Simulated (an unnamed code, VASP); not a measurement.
**AlAs: VASP beside the unnamed code**

Wanted: the spread between two codes on one cell, functional and k mesh. The cell is taken from a series of runs on this material, whose earlier steps may have relaxed, scaled, displaced or heated it; both programs get it as it stands.

Main program and level: unnamed code; plane waves, with VASP 6.6.1 beside it; PBEsol.

## (1) Starting point

The structure is cubic, space group F-43m (No. 216). The conventional cell has a = 5.661 Å, b = 5.661 Å, c = 5.661 Å, α = 90.00°, β = 90.00°, γ = 90.00°. Nearest to Al lie 4 As at 2.45 Å. Nearest to As lie 4 Al at 2.45 Å. Farther neighbours are not listed.

## (2) VASP: dielectric response, PBEsol

The response to a field tests empty states and converges slowly with the mesh.

Lines of VASP's logs that name or quote its potential files are left out.

INCAR

```
SYSTEM = AlAs
PREC = Accurate
ENCUT = 400
EDIFF = 1E-08
NELM = 120
ISMEAR = 0
SIGMA = 0.01
LREAL = .FALSE.
ALGO = Normal
GGA = PS
NBANDS = 10
LORBIT = 11
LWAVE = .FALSE.
LCHARG = .FALSE.
ISIF = 2
LEPSILON = .TRUE.
LASPH = .TRUE.
GGA_COMPAT = .FALSE.
EFERMI = MIDGAP
```

POSCAR

```
AlAs
1.0
    0.0000000000      2.8304000000      2.8304000000
    2.8304000000      0.0000000000      2.8304000000
    2.8304000000      2.8304000000      0.0000000000
Al As
1 1
Direct
    0.0000000000      0.0000000000      0.0000000000
    0.2500000000      0.2500000000      0.2500000000
```

KPOINTS

```
Automatic mesh
0
Gamma
7 7 7
0 0 0
```

Potentials, in the order of the species: Al and As (PBE family, release 64).

Run with:

```console
$ mpirun -np 1 vasp_std
```

Numbers of over 12 decimals in the logs are rounded to 6 here.

What it wrote:

```text
[banner, memory and clock lines left out]
running    1 mpi-ranks, on    1 nodes
 distrk:  each k-point on    1 cores,    1 groups
 distr:  one band on    1 cores,    1 groups

 POSCAR found type information on POSCAR AlAs
 POSCAR found :  2 types and       2 ions
|                                                                             |
|               ----> ADVICE to this user running VASP <----                  |
|                                                                             |
|     You enforced a specific xc type in the INCAR file but a different       |
|     [... a line on the potential file left out ...]
|     I HOPE YOU KNOW WHAT YOU ARE DOING!                                     |
|                                                                             |

 LDA part: xc-table for (Slater+PW92), standard interpolation
 POSCAR, INCAR and KPOINTS ok, starting setup
 FFT: planning ... GRIDC
 FFT: planning ... GRID_SOFT
 FFT: planning ... GRID
 WAVECAR not read
 entering main loop
       N       E                     dE             d eps       ncg     rms          rms(c)
DAV:   1     0.909968319512E+01    0.90997E+01   -0.25684E+03   416   0.473E+02
DAV:   2    -0.953132471516E+01   -0.18631E+02   -0.17308E+02   538   0.814E+01
DAV:   3    -0.103235024922E+02   -0.79218E+00   -0.79033E+00   502   0.159E+01
DAV:   4    -0.103289642657E+02   -0.54618E-02   -0.54613E-02   488   0.151E+00
DAV:   5    -0.103290412275E+02   -0.76962E-04   -0.76961E-04   484   0.174E-01    0.328E+00
DAV:   6    -0.101091102211E+02    0.21993E+00   -0.36479E-01   422   0.233E+00    0.187E+00
DAV:   7    -0.100616353052E+02    0.47475E-01   -0.17796E-01   458   0.174E+00    0.655E-01
DAV:   8    -0.100598978861E+02    0.17374E-02   -0.11034E-02   424   0.522E-01    0.897E-02
DAV:   9    -0.100599259368E+02   -0.28051E-04   -0.46120E-04   452   0.126E-01    0.461E-02
DAV:  10    -0.100599729534E+02   -0.47017E-04   -0.57700E-05   470   0.445E-02    0.660E-03
DAV:  11    -0.100599749443E+02   -0.19908E-05   -0.49337E-06   470   0.115E-02    0.501E-03
DAV:  12    -0.100599748471E+02    0.97225E-07   -0.14720E-06   430   0.549E-03    0.281E-03
DAV:  13    -0.100599748605E+02   -0.13419E-07   -0.10458E-07   444   0.164E-03    0.117E-03
DAV:  14    -0.100599748704E+02   -0.98995E-08   -0.28235E-08   436   0.760E-04
   1 F= -.10059975E+02 E0= -.10059975E+02  d E =0.000000E+00
 Linear response reoptimize wavefunctions to high precision
DAV:   1    -0.100599748676E+02    0.27642E-08   -0.51658E-10   284   0.156E-04
DAV:   2    -0.100599748676E+02    0.23419E-10   -0.33375E-11   218   0.434E-05
 Linear response G [H, r] |phi>, progress :
  Direction:   1
       N       E                     dE             d eps       ncg     rms
RMM:   1    -0.470456610530E+02   -0.47046E+02    0.16564E+01  1010   0.448E+01
RMM:   2    -0.371502152454E+02    0.98954E+01   -0.34007E+00   652   0.114E+01
RMM:   3    -0.371765808250E+02   -0.26366E-01   -0.41809E-02   668   0.151E+00
RMM:   4    -0.371785635647E+02   -0.19827E-02    0.50357E-04   696   0.247E-01
RMM:   5    -0.371787506708E+02   -0.18711E-03    0.21670E-05   699   0.474E-02
RMM:   6    -0.371787594382E+02   -0.87673E-05   -0.13197E-05   714   0.104E-02
RMM:   7    -0.371787587418E+02    0.69631E-06   -0.17986E-05   727   0.251E-03
RMM:   8    -0.371787589031E+02   -0.16126E-06   -0.72697E-05   738   0.800E-04
RMM:   9    -0.371787586841E+02    0.21896E-06   -0.64204E-05   656   0.395E-04
RMM:  10    -0.371787585457E+02    0.13840E-06   -0.11584E-05   493   0.302E-04
RMM:  11    -0.371787585384E+02    0.73011E-08   -0.13903E-05   414   0.289E-04
RMM:  12    -0.371787585446E+02   -0.61671E-08   -0.22091E-05   367   0.288E-04
RMM:  13    -0.371787585512E+02   -0.66213E-08   -0.37829E-07   297   0.286E-04
 Linear response G [H, r] |phi>, progress :
  Direction:   2
       N       E                     dE             d eps       ncg     rms
RMM:   1    -0.477482602181E+02   -0.47748E+02   -0.24277E+01  1000   0.434E+01
RMM:   2    -0.381813260587E+02    0.95669E+01   -0.27394E+00   648   0.107E+01
RMM:   3    -0.382184942816E+02   -0.37168E-01   -0.30468E-02   668   0.142E+00
RMM:   4    -0.382205170930E+02   -0.20228E-02    0.64564E-04   696   0.233E-01
RMM:   5    -0.382207022282E+02   -0.18514E-03    0.25731E-05   698   0.457E-02
RMM:   6    -0.382207107889E+02   -0.85607E-05   -0.88283E-06   709   0.990E-03
RMM:   7    -0.382207100606E+02    0.72836E-06    0.32850E-06   730   0.238E-03
RMM:   8    -0.382207099701E+02    0.90485E-07    0.17625E-05   736   0.744E-04
RMM:   9    -0.382207100452E+02   -0.75080E-07    0.62520E-06   661   0.371E-04
RMM:  10    -0.382207099492E+02    0.95958E-07    0.97671E-06   492   0.289E-04
RMM:  11    -0.382207099080E+02    0.41264E-07    0.43019E-06   404   0.277E-04
RMM:  12    -0.382207098355E+02    0.72482E-07    0.99124E-06   373   0.276E-04
RMM:  13    -0.382207098607E+02   -0.25190E-07   -0.20566E-07   301   0.271E-04
 Linear response G [H, r] |phi>, progress :
  Direction:   3
       N       E                     dE             d eps       ncg     rms
RMM:   1    -0.248036334229E+02   -0.24804E+02    0.19565E+02   939   0.418E+01
RMM:   2    -0.231497128534E+02    0.16539E+01   -0.27325E+00   650   0.967E+00
RMM:   3    -0.231584077413E+02   -0.86949E-02   -0.58753E-02   658   0.134E+00
[...]
RMM:  14    -0.231586753842E+02   -0.19308E-08    0.11608E-06   252   0.203E-04
 Linear response to external field (no local field effect), progress :
  Direction:   1
       N       E                     dE             d eps       ncg     rms          rms(c)
RMM:   1    -0.152548527023E+01   -0.15255E+01   -0.68907E+00   905   0.357E+00
RMM:   2    -0.156207795903E+01   -0.36593E-01   -0.16692E-02   652   0.636E-01
RMM:   3    -0.156220849195E+01   -0.13053E-03   -0.20676E-04   663   0.740E-02
RMM:   4    -0.156221066842E+01   -0.21765E-05   -0.67400E-06   686   0.129E-02
RMM:   5    -0.156221067505E+01   -0.66291E-08   -0.27235E-07   680   0.271E-03
RMM:   6    -0.156221067852E+01   -0.34690E-08   -0.27937E-08   680   0.585E-04
 change of polarisation eV/A/(eV/A) component  1 :     3.124     1.756     0.374
 dielectric tensor                  component  1 :    13.467     7.006     1.490
 Linear response to external field (no local field effect), progress :
  Direction:   2
       N       E                     dE             d eps       ncg     rms          rms(c)
RMM:   1    -0.154806532910E+01   -0.15481E+01   -0.69387E+00   914   0.363E+00
RMM:   2    -0.158738170233E+01   -0.39316E-01   -0.17938E-02   650   0.656E-01
RMM:   3    -0.158751787596E+01   -0.13617E-03   -0.21774E-04   661   0.762E-02
RMM:   4    -0.158752013377E+01   -0.22578E-05   -0.71707E-06   679   0.130E-02
RMM:   5    -0.158752014024E+01   -0.64759E-08   -0.29373E-07   684   0.273E-03
RMM:   6    -0.158752014351E+01   -0.32656E-08   -0.33744E-08   678   0.588E-04
 change of polarisation eV/A/(eV/A) component  2 :     1.756     3.175    -0.407
 dielectric tensor                  component  2 :     7.006    13.669    -1.624
 Linear response to external field (no local field effect), progress :
  Direction:   3
       N       E                     dE             d eps       ncg     rms          rms(c)
RMM:   1    -0.634644403016E+00   -0.63464E+00   -0.27147E+00   888   0.250E+00
RMM:   2    -0.661131757629E+00   -0.26487E-01   -0.63036E-03   648   0.422E-01
RMM:   3    -0.661173789095E+00   -0.42031E-04   -0.82674E-05   647   0.519E-02
RMM:   4    -0.661174317493E+00   -0.52840E-06   -0.28108E-06   669   0.891E-03
RMM:   5    -0.661174301885E+00    0.15608E-07   -0.15407E-07   671   0.198E-03
RMM:   6    -0.661174300177E+00    0.17077E-08   -0.25809E-08   662   0.425E-04
 change of polarisation eV/A/(eV/A) component  3 :     0.373    -0.407     1.322
 dielectric tensor                  component  3 :     1.488    -1.623     6.276
 Linear response to external field, progress :
  Direction:   1
       N       E                     dE             d eps       ncg     rms          rms(c)
RMM:   1    -0.123606539116E+01   -0.12361E+01   -0.55147E+00  2891   0.323E+00
RMM:   2    -0.127019559967E+01   -0.34130E-01   -0.13625E-02  2076   0.572E-01    0.150E+00
RMM:   3    -0.122290097215E+01    0.47295E-01   -0.35022E-02  2083   0.835E-01    0.843E-01
RMM:   4    -0.126739353670E+01   -0.44493E-01   -0.36754E-02  2097   0.905E-01    0.159E-01
RMM:   5    -0.128507234379E+01   -0.17679E-01   -0.10678E-03  2112   0.202E-01    0.218E-02
RMM:   6    -0.128559644801E+01   -0.52410E-03   -0.27216E-05  2183   0.297E-02    0.131E-02
RMM:   7    -0.128626115408E+01   -0.66471E-03   -0.73374E-06  2119   0.170E-02    0.110E-03
RMM:   8    -0.128627533955E+01   -0.14185E-04   -0.25813E-07  2262   0.201E-03    0.401E-04
RMM:   9    -0.128627119611E+01    0.41434E-05   -0.97017E-08  2206   0.819E-04    0.913E-05
RMM:  10    -0.128627464658E+01   -0.34505E-05   -0.14541E-07  2088   0.145E-04    0.390E-05
RMM:  11    -0.128627350783E+01    0.11387E-05    0.51063E-08  1478   0.512E-05    0.229E-06
 change of polarisation eV/A/(eV/A) component  1 :     2.372     0.846     0.374
 dielectric tensor                  component  1 :    10.463     3.377     1.490
 Linear response to external field, progress :
  Direction:   2
       N       E                     dE             d eps       ncg     rms          rms(c)
RMM:   1    -0.123606015455E+01   -0.12361E+01   -0.55147E+00  2891   0.323E+00
RMM:   2    -0.127019406394E+01   -0.34134E-01   -0.13635E-02  2074   0.572E-01    0.150E+00
RMM:   3    -0.122289856045E+01    0.47296E-01   -0.35025E-02  2083   0.835E-01    0.843E-01
RMM:   4    -0.126738965660E+01   -0.44491E-01   -0.36752E-02  2096   0.905E-01    0.159E-01
RMM:   5    -0.128507368236E+01   -0.17684E-01   -0.10695E-03  2111   0.202E-01    0.219E-02
RMM:   6    -0.128559517996E+01   -0.52150E-03   -0.27604E-05  2181   0.296E-02    0.131E-02
RMM:   7    -0.128626063268E+01   -0.66545E-03   -0.75020E-06  2114   0.170E-02    0.111E-03
RMM:   8    -0.128627477318E+01   -0.14141E-04   -0.30642E-07  2273   0.201E-03    0.401E-04
RMM:   9    -0.128627065019E+01    0.41230E-05   -0.12016E-07  2198   0.820E-04    0.914E-05
RMM:  10    -0.128627409922E+01   -0.34490E-05   -0.17988E-07  2103   0.145E-04    0.390E-05
RMM:  11    -0.128627298737E+01    0.11119E-05    0.11734E-07  1461   0.508E-05    0.315E-06
 change of polarisation eV/A/(eV/A) component  2 :     0.837     2.372     0.336
 dielectric tensor                  component  2 :     3.340    10.463     1.342
 Linear response to external field, progress :
  Direction:   3
       N       E                     dE             d eps       ncg     rms          rms(c)
RMM:   1    -0.123804477668E+01   -0.12380E+01   -0.55345E+00  2886   0.323E+00
RMM:   2    -0.127019895842E+01   -0.32154E-01   -0.13506E-02  2076   0.571E-01    0.150E+00
RMM:   3    -0.122290406656E+01    0.47295E-01   -0.34939E-02  2083   0.834E-01    0.843E-01
RMM:   4    -0.126739983000E+01   -0.44496E-01   -0.36708E-02  2097   0.905E-01    0.159E-01
RMM:   5    -0.128506871120E+01   -0.17669E-01   -0.10679E-03  2112   0.202E-01    0.218E-02
RMM:   6    -0.128559695060E+01   -0.52824E-03   -0.27449E-05  2182   0.298E-02    0.131E-02
RMM:   7    -0.128626059773E+01   -0.66365E-03   -0.73680E-06  2116   0.170E-02    0.110E-03
RMM:   8    -0.128627481989E+01   -0.14222E-04   -0.24565E-07  2264   0.200E-03    0.401E-04
RMM:   9    -0.128627071265E+01    0.41072E-05    0.10535E-08  2210   0.819E-04    0.919E-05
RMM:  10    -0.128627416516E+01   -0.34525E-05    0.23610E-07  2088   0.145E-04    0.388E-05
RMM:  11    -0.128627304716E+01    0.11180E-05    0.28664E-08  1483   0.510E-05    0.283E-06
 change of polarisation eV/A/(eV/A) component  3 :     0.630     0.590     2.372
 dielectric tensor                  component  3 :     2.513     2.354    10.463
 Born effective charges drift removed
```

Hardware: 1 MPI rank of Intel Xeon Platinum 8559C (Emerald Rapids), shared host.

OUTCAR, selected parts (step 2):

```text
ion  position               nearest neighbor table
   1  0.000  0.000  0.000-   2 2.45   2 2.45   2 2.45   2 2.45
   2  0.250  0.250  0.250-   1 2.45   1 2.45   1 2.45   1 2.45

  LATTYP: Found a face centered cubic cell.
 ALAT       =     5.6608000000

 Subroutine GETGRP returns: Found 24 space group operations
 (whereof 24 operations were pure point group operations)

The static configuration has the point symmetry T_d .

 Found     20 irreducible k-points:

   k-points           NKPTS =     20   k-points in BZ     NKDIM =     20   number of bands    NBANDS=     10

   dimension x,y,z NGX =    28 NGY =   28 NGZ =   28
   dimension x,y,z NGXF=    56 NGYF=   56 NGZF=   56

   ENCUT  =  400.0 eV  29.40 Ry    5.42 a.u.   6.53  6.53  6.53*2*pi/ulx,y,z

   NELECT =       8.0000    total number of electrons

 k-points in reciprocal lattice and weights: Automatic mesh
   0.00000000  0.00000000  0.00000000       0.003
   0.14285714  0.00000000  0.00000000       0.023
   0.28571429  0.00000000  0.00000000       0.023
   0.42857143  0.00000000  0.00000000       0.023
   0.14285714  0.14285714  0.00000000       0.017
   0.28571429  0.14285714  0.00000000       0.070
   0.42857143  0.14285714  0.00000000       0.070
  -0.42857143  0.14285714  0.00000000       0.070
  -0.28571429  0.14285714  0.00000000       0.070
[...]
-0.42857143  0.42857143  0.14285714       0.070
  -0.28571429  0.42857143  0.14285714       0.070

 average (electrostatic) potential at core
       1 -75.9420       2 -49.4121

  Total        0.2278402      0.2278402      0.2278402      0.0000000     -0.0000000      0.0000000
  in kB        8.0494743      8.0494743      8.0494743      0.0000000     -0.0000000      0.0000000
  external PRESSURE =       8.0494743 kB  Pullay stress =       0.0000000 kB

  energy-cutoff  :      400.00
  volume of cell :       45.35
      direct lattice vectors                 reciprocal lattice vectors
     0.000000000  2.830400000  2.830400000    -0.176653477  0.176653477  0.176653477
     2.830400000  0.000000000  2.830400000     0.176653477 -0.176653477  0.176653477
     2.830400000  2.830400000  0.000000000     0.176653477  0.176653477 -0.176653477

 POSITION                                       TOTAL-FORCE (eV/Angst)
 -----------------------------------------------------------------------------------
      0.00000      0.00000      0.00000         0.000000     -0.000000      0.000000
      1.41520      1.41520      1.41520        -0.000000      0.000000     -0.000000
 -----------------------------------------------------------------------------------
    total drift:                                0.000000      0.000000      0.000000

 MACROSCOPIC STATIC DIELECTRIC TENSOR (including local field effects in DFT)
 ------------------------------------------------------
          10.462911     0.000000     0.000000
          -0.000000    10.462911     0.000000
           0.000000    -0.000000    10.462911
 ------------------------------------------------------

 PIEZOELECTRIC TENSOR (including local field effects)  for field in x, y, z        (C/m^2)
          XX          YY          ZZ          XY          YZ          ZX
  --------------------------------------------------------------------------------
  x     0.00000    -0.00000    -0.00000     0.00000    -0.67588    -0.00000
  y    -0.00000     0.00000    -0.00000    -0.00000     0.00000    -0.67588
  z    -0.00000    -0.00000     0.00000    -0.67588     0.00000    -0.00000

 BORN EFFECTIVE CHARGES (including local field effects) (in |e|, cummulative output)
 ---------------------------------------------------------------------------------
 ion    1
    1     2.18869     0.00000     0.00000
    2     0.00000     2.18869     0.00000
    3     0.00000     0.00000     2.18869
 ion    2
    1    -2.18869     0.00000     0.00000
    2     0.00000    -2.18869     0.00000
    3     0.00000     0.00000    -2.18869
```

The dielectric response converges more slowly with the mesh than energies do, so tensor and charges may still move on a finer one.

## Going back: too coarse a k mesh for the dielectric tensor

The dielectric tensor of VASP's dielectric run in step 2 comes from a 7×7×7 mesh. It converges far more slowly with the k mesh than the energy does, because the transitions with the least energy weigh most and often lie in a small part of the zone. VASP doesn't warn of that, so only denser meshes can show it.

The rerun has a denser mesh. Changes to INCAR:

```diff
+KPAR = 4
```

KPOINTS:

```
Automatic mesh
0
Gamma
14 14 14
0 0 0
```

KPAR shares the k points among the ranks. Before and after:

| run | k mesh | ε∞ xx | Born charge xx of the first Al (e) | Born charge xx of the first As (e) |
| --- | --- | --- | --- | --- |
| first run | 7×7×7 | 10.463 | 2.189 | -2.189 |
| the same again | 7×7×7 | 10.463 | 2.189 | -2.189 |
| test | 11×11×11 | 9.569 | 2.134 | -2.134 |
| rerun | 14×14×14 | 9.491 | 2.131 | -2.131 |

The last two rows agree within 0.078 in ε∞ and 0.003 e, so these results are converged in this setting to about that. The first run was on 1 MPI rank of Intel Xeon Platinum 8559C (Emerald Rapids), shared host. The new runs used another build of VASP 6.6.1, on 4 MPI ranks of AMD EPYC (Zen 4) in a virtual machine, shared host.

ε∞ xx goes from 10.463 to 9.491 (-9.3 %), the Born charge xx of the first Al goes from 2.189 to 2.131 e (-2.6 %) and the Born charge xx of the first As goes from -2.189 to -2.131 e (-2.6 %). The new values replace the first ones. The other numbers above are still those of the first settings.

[end of part 1 of 2]

[Lines on the potential files, build, host, timing and source positions are cut from VASP's logs without a mark.]

[Logs are printed without paths, hosts, clocks, repeated set-up lines and the standing remarks that a program may print on its own settings, such as how far it seeks lower states.]

[Hosts, paths, dates, database ids (printed as entryN), source tags and the programs' standing remarks are cut or masked in the printed files.]

[VASP runs that did not converge can be left out without a line of their own.]
